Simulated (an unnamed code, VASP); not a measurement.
# Cross-check of Te2Mo between VASP and the unnamed code, part 2 of 2

Wanted: the spread between two codes on one cell, functional and k mesh. The cell is taken from a series of runs on this material, whose earlier steps may have relaxed, scaled, displaced or heated it; both programs get it as it stands.

VASP 6.6.1 and the unnamed code.

So far: Starting point; the unnamed code: zone-centre phonons, PBEsol.

## 3. VASP: zone-centre phonons, PBEsol

Level of this step: PBEsol, no spin polarisation; plane waves and PAW (Mo_sv, Te) (VASP).

The same cell, functional, mesh and smearing now go to VASP, with its own data sets.

Lines of VASP's logs that name or quote its potential files are left out.

The input, INCAR:

```
SYSTEM = Te2Mo
PREC = Accurate
ENCUT = 500
EDIFF = 1E-08
NELM = 120
ISMEAR = 1
SIGMA = 0.2
LREAL = .FALSE.
ALGO = Normal
GGA = PS
NBANDS = 19
LASPH = .TRUE.
LORBIT = 11
LWAVE = .FALSE.
LCHARG = .FALSE.
ISIF = 2
LDIPOL = .TRUE.
IDIPOL = 3
DIPOL = 0.5 0.5 0.329
LVHAR = .TRUE.
IBRION = 8
GGA_COMPAT = .FALSE.
NELMDL = -8
KPAR = 2
```

The input, POSCAR:

```
Te2Mo
1.0
    3.4981948836      0.0000000000      0.0000000000
   -1.7490974418      2.9701231731      0.0000000000
    0.0000000000      0.0000000000     30.4240000000
Mo Te
1 2
Direct
    0.0000000000      0.0000000000      0.3286878780
    0.3353858762      0.6707717525      0.3894589895
    0.6646141237      0.3292282475      0.2679167665
```

The input, KPOINTS:

```
Automatic mesh
0
Gamma
15 15 1
0 0 0
```

PAW data sets: Mo_sv and Te (PBE family, release 64).

The run is started by

```bash
> mpirun -np 2 vasp_std
```

Numbers of over 12 decimals in the logs are rounded to 6 here.

The program printed:

```text
[banner, memory and clock lines left out]
running    2 mpi-ranks, on    1 nodes
 distrk:  each k-point on    1 cores,    2 groups
 distr:  one band on    1 cores,    1 groups

 POSCAR found type information on POSCAR MoTe
 POSCAR found :  2 types and       3 ions
|                                                                             |
|               ----> ADVICE to this user running VASP <----                  |
|                                                                             |
|     You enforced a specific xc type in the INCAR file but a different       |
|     [... a line on the potential file left out ...]
|     I HOPE YOU KNOW WHAT YOU ARE DOING!                                     |
|                                                                             |

 LDA part: xc-table for (Slater+PW92), standard interpolation
 POSCAR, INCAR and KPOINTS ok, starting setup
 FFT: planning ... GRIDC
 FFT: planning ... GRID_SOFT
 FFT: planning ... GRID
 WAVECAR not read
 entering main loop
       N       E                     dE             d eps       ncg     rms          rms(c)
DAV:   1     0.127513898375E+03    0.12751E+03   -0.12021E+04  3456   0.969E+02
DAV:   2    -0.896067074503E+01   -0.13647E+03   -0.13427E+03  3377   0.191E+02
DAV:   3    -0.196287381465E+02   -0.10668E+02   -0.10485E+02  3478   0.464E+01
[... 8 lines left out ...]
DAV:  12    -0.191055993069E+02   -0.46517E-02   -0.10924E-01  2926   0.176E+00    0.902E-01
DAV:  13    -0.190980165185E+02    0.75828E-02   -0.45407E-02  2668   0.122E+00    0.185E-01
DAV:  14    -0.190979879936E+02    0.28525E-04   -0.13206E-03  3030   0.215E-01    0.120E-01
[...]
DAV:  24    -0.190986919729E+02   -0.53574E-05   -0.13397E-07  2839   0.114E-03    0.124E-03
DAV:  25    -0.190986946483E+02   -0.26753E-05   -0.38852E-08  2569   0.463E-04    0.965E-04
DAV:  26    -0.190986963247E+02   -0.16765E-05   -0.16123E-08  2256   0.314E-04    0.387E-04
DAV:  27    -0.190986971725E+02   -0.84775E-06   -0.10423E-08  2502   0.441E-04    0.368E-04
DAV:  28    -0.190986973413E+02   -0.16878E-06    0.17192E-09  2137   0.103E-04    0.250E-04
DAV:  29    -0.190986974115E+02   -0.70253E-07    0.22890E-09  1915   0.944E-05    0.333E-05
DAV:  30    -0.190986974280E+02   -0.16441E-07    0.26464E-09  1804   0.501E-05    0.206E-05
DAV:  31    -0.190986974352E+02   -0.72027E-08    0.27254E-09  1703   0.228E-05
   1 F= -.19098697E+02 E0= -.19099769E+02  d E =0.321323E-02
 Linear response reoptimize wavefunctions to high precision
DAV:   1    -0.190986974369E+02   -0.17644E-08    0.27767E-09  1908   0.984E-06
DAV:   2    -0.190986974369E+02    0.00000E+00    0.27718E-09  1536   0.393E-06
DAV:   3    -0.190986974369E+02   -0.18190E-11    0.27835E-09  1489   0.204E-06
 Linear response DOF=           6
 Linear response progress:
  Degree of freedom:   1/  6
       N       E                     dE             d eps       ncg     rms          rms(c)
RMM:   1    -0.781964635918E+00   -0.78196E+00    0.41476E+00  2603   0.212E+01
RMM:   2    -0.579627960679E+00    0.20234E+00   -0.30894E-01  3679   0.381E+00    0.111E-01
RMM:   3    -0.580400172217E+00   -0.77221E-03   -0.55788E-03  4800   0.508E-01    0.577E-02
RMM:   4    -0.579814670906E+00    0.58550E-03   -0.43578E-04  5369   0.131E-01    0.231E-02
RMM:   5    -0.579637733103E+00    0.17694E-03   -0.77479E-05  5459   0.446E-02    0.462E-03
[...]
RMM:   8    -0.576816217283E+00   -0.13366E-04   -0.14248E-06  5245   0.388E-03    0.871E-04
RMM:   9    -0.576823546289E+00   -0.73290E-05   -0.50398E-07  5202   0.198E-03    0.216E-04
RMM:  10    -0.576821938655E+00    0.16076E-05   -0.41566E-07  5330   0.103E-03    0.830E-05
[... 4 lines left out ...]
RMM:  15    -0.576823294372E+00   -0.63105E-07   -0.21426E-08  5854   0.689E-05    0.144E-05
RMM:  16    -0.576823516430E+00   -0.22206E-06   -0.60627E-09  5088   0.536E-05    0.420E-06
RMM:  17    -0.576823589737E+00   -0.73307E-07   -0.17630E-09  5720   0.317E-05    0.224E-06
RMM:  18    -0.576823528390E+00    0.61347E-07   -0.48010E-09  4692   0.204E-05    0.247E-06
RMM:  19    -0.576823577317E+00   -0.48926E-07   -0.21418E-09  4853   0.143E-05    0.748E-07
RMM:  20    -0.576823587827E+00   -0.10511E-07   -0.84211E-10  4927   0.880E-06    0.917E-07
[...]
RMM:  10    -0.696327111459E+00   -0.16737E-03   -0.90501E-06  4265   0.103E-02    0.512E-03
RMM:  11    -0.696370032766E+00   -0.42921E-04   -0.12568E-06  4715   0.518E-03    0.333E-03
RMM:  12    -0.696392554594E+00   -0.22522E-04   -0.12285E-06  4989   0.284E-03    0.170E-03
RMM:  13    -0.696417626451E+00   -0.25072E-04   -0.21912E-06  4614   0.440E-03    0.242E-03
RMM:  14    -0.696419733031E+00   -0.21066E-05    0.94490E-07  4877   0.142E-03    0.212E-03
[...]
RMM:  21    -0.696397150534E+00    0.33886E-06    0.32915E-08  4865   0.501E-05    0.262E-05
RMM:  22    -0.696397130411E+00    0.20122E-07   -0.14069E-08  4914   0.246E-05    0.433E-05
RMM:  23    -0.696397278152E+00   -0.14774E-06    0.33636E-09  4753   0.142E-05    0.177E-05
RMM:  24    -0.696397495282E+00   -0.21713E-06   -0.40097E-09  4725   0.118E-05    0.585E-06
RMM:  25    -0.696397753131E+00   -0.25785E-06   -0.23124E-09  4802   0.700E-06    0.908E-06
RMM:  26    -0.696397930319E+00   -0.17719E-06   -0.56822E-09  4463   0.514E-06    0.622E-06
RMM:  27    -0.696397963705E+00   -0.33385E-07   -0.40816E-09  4036   0.426E-06    0.755E-07
RMM:  28    -0.696397969043E+00   -0.53378E-08   -0.80354E-09  3010   0.261E-06    0.208E-07
 first order change of Fermi-energy   0.10994E+00
 force on displaced ion       1 direction 3 :  -0.000  -0.216 -43.017
 Linear response progress:
  Degree of freedom:   4/  6
       N       E                     dE             d eps       ncg     rms          rms(c)
RMM:   1    -0.399927501164E-01   -0.39993E-01   -0.12210E-02 10636   0.925E-01
RMM:   2    -0.365471011782E-01    0.34456E-02   -0.40374E-03  7313   0.302E-01    0.696E-02
RMM:   3    -0.366079261481E-01   -0.60825E-04   -0.28298E-04  7349   0.754E-02    0.398E-02
RMM:   4    -0.366147981154E-01   -0.68720E-05   -0.21614E-05  7608   0.237E-02    0.246E-02
RMM:   5    -0.366258854164E-01   -0.11087E-04   -0.80590E-06  7173   0.160E-02    0.271E-03
RMM:   6    -0.366198444704E-01    0.60409E-05   -0.51103E-07  7776   0.418E-03    0.913E-04
RMM:   7    -0.366171600484E-01    0.26844E-05    0.62190E-08  7288   0.123E-03    0.659E-04
RMM:   8    -0.366164833500E-01    0.67670E-06   -0.13024E-08  7283   0.569E-04    0.487E-04
RMM:   9    -0.366162199139E-01    0.26344E-06   -0.37904E-09  7591   0.243E-04    0.855E-05
RMM:  10    -0.366161953276E-01    0.24586E-07    0.63934E-10  8237   0.768E-05    0.403E-05
RMM:  11    -0.366161851394E-01    0.10188E-07   -0.11070E-09  7675   0.182E-05    0.193E-05
RMM:  12    -0.366161715439E-01    0.13596E-07   -0.14716E-09  7613   0.139E-05    0.390E-06
RMM:  13    -0.366161691977E-01    0.23461E-08   -0.15022E-09  7440   0.375E-06    0.135E-06
 first order change of Fermi-energy  -0.31410E-03
 force on displaced ion       2 direction 1 :  -4.909   0.003   0.002
 Linear response progress:
  Degree of freedom:   5/  6
       N       E                     dE             d eps       ncg     rms          rms(c)
RMM:   1    -0.395072378508E-01   -0.39507E-01   -0.14363E-02  6027   0.917E-01
RMM:   2    -0.359900286351E-01    0.35172E-02   -0.40530E-03  4137   0.300E-01    0.693E-02
RMM:   3    -0.360471923803E-01   -0.57164E-04   -0.27897E-04  4124   0.739E-02    0.394E-02
RMM:   4    -0.360530155701E-01   -0.58232E-05   -0.20875E-05  4278   0.235E-02    0.245E-02
RMM:   5    -0.360625564242E-01   -0.95409E-05   -0.59970E-06  3902   0.175E-02    0.784E-03
RMM:   6    -0.360606538902E-01    0.19025E-05   -0.28788E-06  3898   0.902E-03    0.187E-03
RMM:   7    -0.360551152108E-01    0.55387E-05   -0.35572E-07  4452   0.291E-03    0.649E-04
RMM:   8    -0.360535357436E-01    0.15795E-05   -0.65306E-08  4437   0.599E-04    0.476E-04
RMM:   9    -0.360532711015E-01    0.26464E-06    0.23403E-08  4298   0.226E-04    0.187E-04
RMM:  10    -0.360531945755E-01    0.76526E-07   -0.84132E-09  4418   0.102E-04    0.513E-05
RMM:  11    -0.360531452560E-01    0.49320E-07    0.61196E-10  4367   0.309E-05    0.914E-06
RMM:  12    -0.360531480498E-01   -0.27938E-08   -0.55957E-10  4386   0.115E-05    0.411E-06
 first order change of Fermi-energy  -0.26632E-01
 force on displaced ion       2 direction 2 :  -0.000  -5.074  -0.115
 Linear response progress:
  Degree of freedom:   6/  6
       N       E                     dE             d eps       ncg     rms          rms(c)
RMM:   1    -0.126962306292E+00   -0.12696E+00   -0.50886E-02  6311   0.172E+00
RMM:   2    -0.878913354573E-01    0.39071E-01   -0.14197E-02  4223   0.596E-01    0.329E-01
RMM:   3    -0.836601873974E-01    0.42311E-02   -0.26500E-02  4319   0.495E-01    0.242E-01
[... 8 lines left out ...]
RMM:  12    -0.807428361754E-01   -0.54758E-05   -0.53290E-07  4350   0.142E-03    0.595E-04
RMM:  13    -0.807487337675E-01   -0.58976E-05   -0.21430E-07  4193   0.792E-04    0.195E-04
RMM:  14    -0.807493015523E-01   -0.56778E-06   -0.49514E-07  4676   0.943E-04    0.197E-04
[...]
RMM:  19    -0.807447560735E-01    0.27815E-06   -0.48678E-08  4306   0.421E-05    0.823E-06
RMM:  20    -0.807447228423E-01    0.33231E-07   -0.56780E-08  4203   0.186E-05    0.724E-06
RMM:  21    -0.807447567335E-01   -0.33891E-07   -0.99061E-08  4026   0.972E-06    0.368E-06
RMM:  22    -0.807448546256E-01   -0.97892E-07   -0.92329E-08  3753   0.587E-06    0.299E-06
RMM:  23    -0.807449441040E-01   -0.89478E-07   -0.96395E-08  3613   0.389E-06    0.177E-06
RMM:  24    -0.807450222365E-01   -0.78132E-07   -0.96117E-08  3512   0.323E-06    0.750E-07
RMM:  25    -0.807450347148E-01   -0.12478E-07   -0.96960E-08  2687   0.219E-06    0.266E-07
RMM:  26    -0.807450411834E-01   -0.64686E-08   -0.97984E-08  2505   0.192E-06    0.274E-07
 first order change of Fermi-energy  -0.14401E+00
 force on displaced ion       2 direction 3 :   0.000  -0.119  -4.505
 Linear response finished
```

From OUTCAR (step 3):

```text
ion  position               nearest neighbor table
   1  0.000  0.000  0.329-   3 2.72   2 2.72   3 2.73   2 2.73   3 2.73   2 2.73
   2  0.335  0.671  0.389-   1 2.72   1 2.73   1 2.73
   3  0.665  0.329  0.268-   1 2.72   1 2.73   1 2.73

  LATTYP: Found a base centered orthorhombic cell.
 ALAT       =     3.4981948836
 B/A-ratio  =     1.6980890270
 C/A-ratio  =     8.6970569143

 Subroutine GETGRP returns: Found  4 space group operations
 (whereof  2 operations were pure point group operations)

The static configuration has the point symmetry C_1h.
 The point group associated with its full space group is C_2h.

 Found     64 irreducible k-points:

   k-points           NKPTS =     64   k-points in BZ     NKDIM =     64   number of bands    NBANDS=     19

   dimension x,y,z NGX =    28 NGY =   28 NGZ =  224
   dimension x,y,z NGXF=    56 NGYF=   56 NGZF=  448

   ENCUT  =  500.0 eV  36.75 Ry    6.06 a.u.   6.38  6.28 55.47*2*pi/ulx,y,z

   NELECT =      26.0000    total number of electrons

 k-points in reciprocal lattice and weights: Automatic mesh
   0.00000000  0.00000000  0.00000000       0.004
   0.06666667 -0.00000000  0.00000000       0.018
   0.13333333  0.00000000  0.00000000       0.018
   0.20000000  0.00000000  0.00000000       0.018
   0.26666667  0.00000000  0.00000000       0.018
   0.33333333 -0.00000000  0.00000000       0.018
   0.40000000  0.00000000  0.00000000       0.018
   0.46666667 -0.00000000  0.00000000       0.018
   0.00000000  0.06666667  0.00000000       0.009
[...]
0.00000000  0.46666667  0.00000000       0.009
   0.06666667  0.46666667  0.00000000       0.009

 dipolmoment           0.000000      0.000000      0.000000 electrons x Angstroem

 average (electrostatic) potential at core
       1 -83.0414       2 -95.8195       3 -95.8195

  Total       -1.1255041      0.0563139      0.0916770      0.0000000      0.0007364      0.0000000
  in kB       -5.7045699      0.2854245      0.4646612      0.0000000      0.0037326      0.0000000
  external PRESSURE =      -1.6514947 kB  Pullay stress =       0.0000000 kB

  energy-cutoff  :      500.00
  volume of cell :      316.11
      direct lattice vectors                 reciprocal lattice vectors
     3.498194884  0.000000000  0.000000000     0.285861718  0.168343187  0.000000000
    -1.749097442  2.970123173  0.000000000     0.000000000  0.336686374  0.000000000
     0.000000000  0.000000000 30.424000000     0.000000000  0.000000000  0.032868788

 POSITION                                       TOTAL-FORCE (eV/Angst)
 -----------------------------------------------------------------------------------
      0.00000      0.00000     10.00000         0.000000      0.000000      0.000000
     -0.00000      1.99227     11.84890         0.000000      0.000212      0.027046
      1.74910      0.97785      8.15110        -0.000000     -0.000212     -0.027046
 -----------------------------------------------------------------------------------
    total drift:                                0.000000     -0.000001      0.000038

 Eigenvectors and eigenvalues of the dynamical matrix
 ----------------------------------------------------

   1 f  =   10.779034 THz    67.726665 2PiTHz  359.549856 cm-1    44.578481 meV
             X         Y         Z           dx          dy          dz
      0.000000  0.000000 10.000000     0.000000    0.007123    0.974068
     -0.000000  1.992275 11.848900     0.000000   -0.003000   -0.159878
      1.749097  0.977848  8.151100    -0.000000   -0.003000   -0.159878

   2 f  =    5.399686 THz    33.927229 2PiTHz  180.114146 cm-1    22.331298 meV
             X         Y         Z           dx          dy          dz
      0.000000  0.000000 10.000000     0.000000   -0.852671    0.009404
     -0.000000  1.992275 11.848900    -0.000000    0.369357    0.002722
      1.749097  0.977848  8.151100    -0.000000    0.369357    0.002722

   3 f  =    5.247936 THz    32.973752 2PiTHz  175.052292 cm-1    21.703708 meV
             X         Y         Z           dx          dy          dz
      0.000000  0.000000 10.000000     0.852677    0.000000    0.000000
     -0.000000  1.992275 11.848900    -0.369419   -0.000000   -0.000000
      1.749097  0.977848  8.151100    -0.369419    0.000000    0.000000

   4 f  =    4.856841 THz    30.516432 2PiTHz  162.006779 cm-1    20.086272 meV
             X         Y         Z           dx          dy          dz
      0.000000  0.000000 10.000000    -0.000000    0.000000   -0.000000
     -0.000000  1.992275 11.848900     0.000000   -0.014159   -0.706965
      1.749097  0.977848  8.151100    -0.000000    0.014159    0.706965

   5 f  =    3.387294 THz    21.282996 2PiTHz  112.987967 cm-1    14.008716 meV
             X         Y         Z           dx          dy          dz
      0.000000  0.000000 10.000000     0.000000   -0.000000    0.000000
     -0.000000  1.992275 11.848900    -0.000000    0.706965   -0.014159
      1.749097  0.977848  8.151100     0.000000   -0.706965    0.014159

   6 f  =    3.359662 THz    21.109380 2PiTHz  112.066267 cm-1    13.894440 meV
             X         Y         Z           dx          dy          dz
      0.000000  0.000000 10.000000    -0.000000   -0.000000   -0.000000
     -0.000000  1.992275 11.848900    -0.707107   -0.000000    0.000000
      1.749097  0.977848  8.151100     0.707107    0.000000   -0.000000

   7 f/i=    0.001666 THz     0.010466 2PiTHz    0.055561 cm-1     0.006889 meV
             X         Y         Z           dx          dy          dz
      0.000000  0.000000 10.000000     0.522438   -0.000000    0.000000
     -0.000000  1.992275 11.848900     0.602934   -0.000000    0.000000
      1.749097  0.977848  8.151100     0.602934   -0.000000    0.000000

   8 f/i=    0.002121 THz     0.013327 2PiTHz    0.070752 cm-1     0.008772 meV
             X         Y         Z           dx          dy          dz
      0.000000  0.000000 10.000000     0.000000    0.522374   -0.000170
     -0.000000  1.992275 11.848900     0.000000    0.602962   -0.000196
      1.749097  0.977848  8.151100     0.000000    0.602962   -0.000196

   9 f/i=    3.595615 THz    22.591915 2PiTHz  119.936805 cm-1    14.870262 meV
             X         Y         Z           dx          dy          dz
      0.000000  0.000000 10.000000    -0.000000    0.005171    0.226058
     -0.000000  1.992275 11.848900    -0.000000   -0.001985    0.688790
      1.749097  0.977848  8.151100    -0.000000   -0.001985    0.688790

 ELASTIC MODULI CONTR FROM IONIC RELAXATION (kBar)
 Direction    XX          YY          ZZ          XY          YZ          ZX
 --------------------------------------------------------------------------------
 XX        -108.7027    -63.0239   -194.7228      0.0000     64.5106     -0.0000
 YY         -63.0239   -105.7109   -190.6832      0.0000    -69.7028     -0.0000
 ZZ        -194.7228   -190.6832   -436.2886      0.0000     -4.8854     -0.0000
 XY           0.0000      0.0000      0.0000    -21.5753      0.0000     59.7556
 YZ          64.5106    -69.7028     -4.8854      0.0000   -204.1270     -0.0000
 ZX          -0.0000     -0.0000     -0.0000     59.7556     -0.0000   -165.5004
 --------------------------------------------------------------------------------

 vacuum level on the upper side and lower side of the slab         3.040         3.040
```

This run has no spin polarisation, so a moment on Mo, if there is one, isn't seen. Energies printed during the response cycles are not total energies of the cell. The PAW data sets were made with PBE, which is usual practice but a small mismatch for other functionals.

## 4. Differences

Known differences besides the potentials themselves: the unnamed code cuts the interaction across the vacuum, VASP repeats the sheet with a dipole correction (LDIPOL); the data sets hold 46 valence electrons in the unnamed code (on its PAW soft_1 files) and 26 in VASP; the cutoff is 420 eV in the unnamed code and 500 eV in VASP; the unnamed code makes its cores anew for this functional, VASP keeps those of its PBE data sets. Total energies have different zeros and are not compared.

The two programs side by side:

| quantity | unnamed code | VASP | difference |
| --- | --- | --- | --- |
| frequency 1 of the sorted lists (cm⁻¹) | 0.0 | -119.9 | +119.9 |

That frequency is where the two lists differ most. Here are all the zone-centre modes by rising frequency (cm⁻¹; imaginary ones negative). Three are rigid translations and should lie at zero:

| program | modes |
| --- | --- |
| unnamed code | 0.0, 0.0, 0.0, 112.0, 113.0, 161.5, 174.9, 179.9, 250.2 |
| VASP | -119.9, -0.1, -0.1, 112.1, 113.0, 162.0, 175.1, 180.1, 359.5 |

Not compared: the zone-centre modes one by one (VASP has an acoustic mode far from zero). Where the cell holds vacuum, a pressure given here is an average over it and none of the material.

## 5. What came out

```json
{
 "difference in frequency 1 of the sorted lists (zone-centre phonons, PBEsol)": "120 cm⁻¹"
}
```

What this shows: The difference in frequency 1 of the sorted lists is 120 cm⁻¹ (zone-centre phonons, PBEsol). The data sets hold unlike numbers of valence electrons (46 in the unnamed code and 26 in VASP), so part of the differences may come from the potentials. What causes the difference of the zone-centre phonons, PBEsol pair stays open here. Such differences can come from data sets, numerical settings and the points named under the comparisons, not from the functional's error against experiment.

## Rerun: the dipole correction in a response run

The input of VASP's phonon run in step 3 combines linear response (IBRION = 8) with the dipole correction (LDIPOL). VASP doesn't warn of that, but in this version the combination can spoil the modes that move atoms along the normal. The modes show it: a free slab can be moved in any direction at no cost, so three of them must be zero, yet only two lie within 10 cm⁻¹ of zero.

The rerun leaves the dipole correction out. Changes to INCAR:

```diff
-LDIPOL = .TRUE.
-IDIPOL = 3
-DIPOL = 0.5 0.5 0.329
-LVHAR = .TRUE.
-KPAR = 2
+KPAR = 8
```

KPAR shares the k points among the ranks. The runs side by side:

| run | LDIPOL |
| --- | --- |
| first run | on |
| rerun | off |
| finite displacements | on |

The modes in cm⁻¹, with imaginary ones negative and each column sorted, so that a row need not be the same vibration throughout:

| no. | first run | rerun | finite displacements | unnamed code, unchanged |
| --- | --- | --- | --- | --- |
| 1 | -119.9 | -0.1 | -0.1 | 0.0 |
| 2 | -0.1 | -0.1 | 0.0 | 0.0 |
| 3 | -0.1 | 0.0 | 0.0 | 0.0 |
| 4 | 112.1 | 112.1 | 112.0 | 112.0 |
| 5 | 113.0 | 113.0 | 113.0 | 113.0 |
| 6 | 162.0 | 162.0 | 161.9 | 161.5 |
| 7 | 175.1 | 175.0 | 175.0 | 174.9 |
| 8 | 180.1 | 180.1 | 180.0 | 179.9 |
| 9 | 359.5 | 252.1 | 251.2 | 250.2 |

Finite displacements (IBRION = 6) are an independent check, and do work with the dipole correction. Row by row, the rerun and that check differ by at most 1.0 cm⁻¹. The first run was on 2 MPI ranks of Intel Xeon 6975P-C (Granite Rapids), shared host. The new runs used another build of VASP 6.6.1, on 8 MPI ranks of AMD EPYC (Zen 4) in a virtual machine, shared host.

Row by row, the first run and the rerun differ most at no. 1 (-119.9 against -0.1 cm⁻¹) and no. 9 (359.5 against 252.1 cm⁻¹). Row by row, the rerun and the unnamed code differ by at most 1.9 cm⁻¹. These values supersede the first ones. Other numbers and conclusions above still rest on the first settings, and may be off too.

[Lines on the potential files, build, host, timing and source positions are cut from VASP's logs without a mark.]

[Logs are printed without paths, hosts, clocks, repeated set-up lines and the standing remarks that a program may print on its own settings, such as how far it seeks lower states.]

[Hosts, paths, dates, database ids (printed as entryN), source tags and the programs' standing remarks are cut or masked in the printed files.]

[VASP runs that did not converge can be left out without a line of their own.]
